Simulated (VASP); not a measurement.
## Si3BTe2: relaxation of cell and atoms with PBE

The system is Si3BTe2.

```
Si B Te
1.0
     3.12178    0.00000    0.00000
     0.00000    3.12178    0.00000
     0.00000    0.00000   12.67979
Si B Te
3 1 2
Cartesian
  0.0000 0.0000 8.8800
  0.0000 0.0000 3.1034
  1.5609 1.5609 9.9808
  1.5609 1.5609 3.5171
  0.0000 0.0000 0.4633
  1.5609 1.5609 5.7549
```

The cell was generated, and may not be a known phase.

```yaml
Program: VASP 6.6.1
Task: relaxation of cell and atoms
Functional: PBE
Potentials_or_basis: VASP PAW PBE potentials, release 64 (Si, B, Te)
Cutoff: 600 eV
k_mesh: 12 × 12 × 4
Occupations: gaussian, width 0.1 eV
Spin: no spin polarisation
Dipole_correction: no
Further_INCAR_settings: ALGO = Fast; EDIFF = 1e-06; IBRION = 2; EDIFFG = -0.01; NSW = 100; ISIF = 3
```

```yaml
Relaxed_volume: 20.72 Å³/atom
Relaxed_cell: a = 3.134 Å, b = 3.134 Å, c = 12.657 Å, α = 90.00°, β = 90.00°, γ = 90.00°
Space_group_after_relaxing_to_0.1_Å: P4mm (No. 99)
Energy_gained_by_relaxing: 0.5 meV/atom
Ionic_steps: 12
Pressure_after_relaxing: 0.0 GPa
Largest_force_after_relaxing: 0.007 eV/Å
```

Forces in eV/Å, atoms in the order of the input:
```
Si   0.000  0.000  0.004
Si   0.000  0.000 -0.007
Si   0.000  0.000  0.004
B    0.000  0.000  0.002
Te   0.000  0.000 -0.004
Te   0.000  0.000  0.001
```

Step by step:
```tsv
step	energy change (eV)	largest force (eV/Å)	pressure (GPa)	volume (Å³)
1	0.0000	0.1349	0.41	123.57
2	-0.0017	0.0583	-0.21	124.52
3	-0.0018	0.0484	-0.11	124.34
4	-0.0022	0.0387	-0.04	124.23
5	-0.0024	0.0318	0.00	124.17
6	-0.0024	0.0468	0.07	124.06
7	-0.0025	0.0285	0.03	124.14
8	-0.0026	0.0244	0.02	124.18
9	-0.0028	0.0146	-0.02	124.31
10	-0.0028	0.0165	-0.03	124.37
11	-0.0028	0.0119	0.07	124.23
12	-0.0029	0.0073	0.03	124.30
```

Final structure:
```yaml
crystal:
  lattice:
    - [3.13373, 0.00000, 0.00000]
    - [0.00000, 3.13373, 0.00000]
    - [0.00000, 0.00000, 12.65723]
  atoms:
    - { symbol: Si, position: [0.00000, 0.00000, 0.70173] }
    - { symbol: Si, position: [0.00000, 0.00000, 0.24429] }
    - { symbol: Si, position: [0.50000, 0.50000, 0.78629] }
    - { symbol: B, position: [0.50000, 0.50000, 0.27667] }
    - { symbol: Te, position: [0.00000, 0.00000, 0.03634] }
    - { symbol: Te, position: [0.50000, 0.50000, 0.45467] }
```

Levels at points of the mesh, in eV from the Fermi level:
| k point | band 9 | band 10 | band 11 | band 12 | band 13 | band 14 | band 15 | band 16 | band 17 |
| --- | --- | --- | --- | --- | --- | --- | --- | --- | --- |
| (0.00, 0.00, 0.00) | -0.61 | 0.52 | 0.52 | 1.36 | 1.90 | 1.90 | 2.24 | 2.58 | 2.58 |
| (0.50, 0.00, 0.00) | -3.22 | -3.22 | -1.31 | -1.24 | 1.47 | 1.99 | 2.51 | 3.20 | 3.72 |
| (0.50, 0.50, 0.00) | -4.81 | -4.69 | -4.06 | -4.06 | -3.07 | -3.07 | -1.17 | -1.12 | 0.71 |
| (0.00, 0.00, 0.50) | -0.61 | -0.07 | 0.51 | 0.51 | 1.94 | 1.94 | 2.54 | 2.54 | 2.62 |
| (0.50, 0.00, 0.50) | -2.94 | -2.87 | -1.73 | -1.68 | 1.47 | 2.77 | 3.20 | 3.39 | 3.71 |
| (0.50, 0.50, 0.50) | -4.80 | -4.69 | -3.99 | -3.99 | -3.13 | -3.13 | -1.22 | -1.16 | 0.90 |

Wall time 33 min on 1 thread of Oxide Virtual Turin-like Processor, on a shared host, peak memory 0.43 GiB.

Caveat: the highest band isn't always empty, so the run may have too few bands; spin-orbit coupling is left out, which moves the levels of the heavy elements.

A second look at the settings:

The output of the VASP run above holds a warning:

```
Your highest band is occupied at some k-points! Unless you are
performing a calculation for an insulator or semiconductor, without
unoccupied bands, you have included TOO FEW BANDS!! Please increase
the parameter NBANDS in file INCAR to ensure that the highest band
is unoccupied at all k-points. It is always recommended to include
a few unoccupied bands to accelerate the convergence of
molecular-dynamics runs (even for insulators or semiconductors),
since the presence of unoccupied bands improves wavefunction
prediction and helps to suppress 'band-crossings'.
```

With 17 bands the highest one wasn't always empty. A run without an empty band can't tell whether further states should be occupied, and if they should, its results are off.

The run was repeated with this line in the INCAR, all else as before:

```
NBANDS = 24
```

The warning no longer appears.

|  | first run | second run |
| --- | --- | --- |
| relaxed volume per atom (Å³) | 20.72 | 20.69 |
| relaxed length of the first cell vector (Å) | 3.134 | 3.131 |
| relaxed length of the third cell vector (Å) | 12.657 | 12.660 |

Here the values hardly move, which could only be known by checking.

Both runs used VASP 6.6.1, the later one in a build with local bug fixes. The second took 16 min on one core of an Intel Xeon 6975P-C, on a shared host.

The run was started with:

```sh
cat potpaw_PBE.64/Si/POTCAR potpaw_PBE.64/B/POTCAR potpaw_PBE.64/Te/POTCAR > POTCAR
mpirun -np 1 vasp_std > vasp.out
```
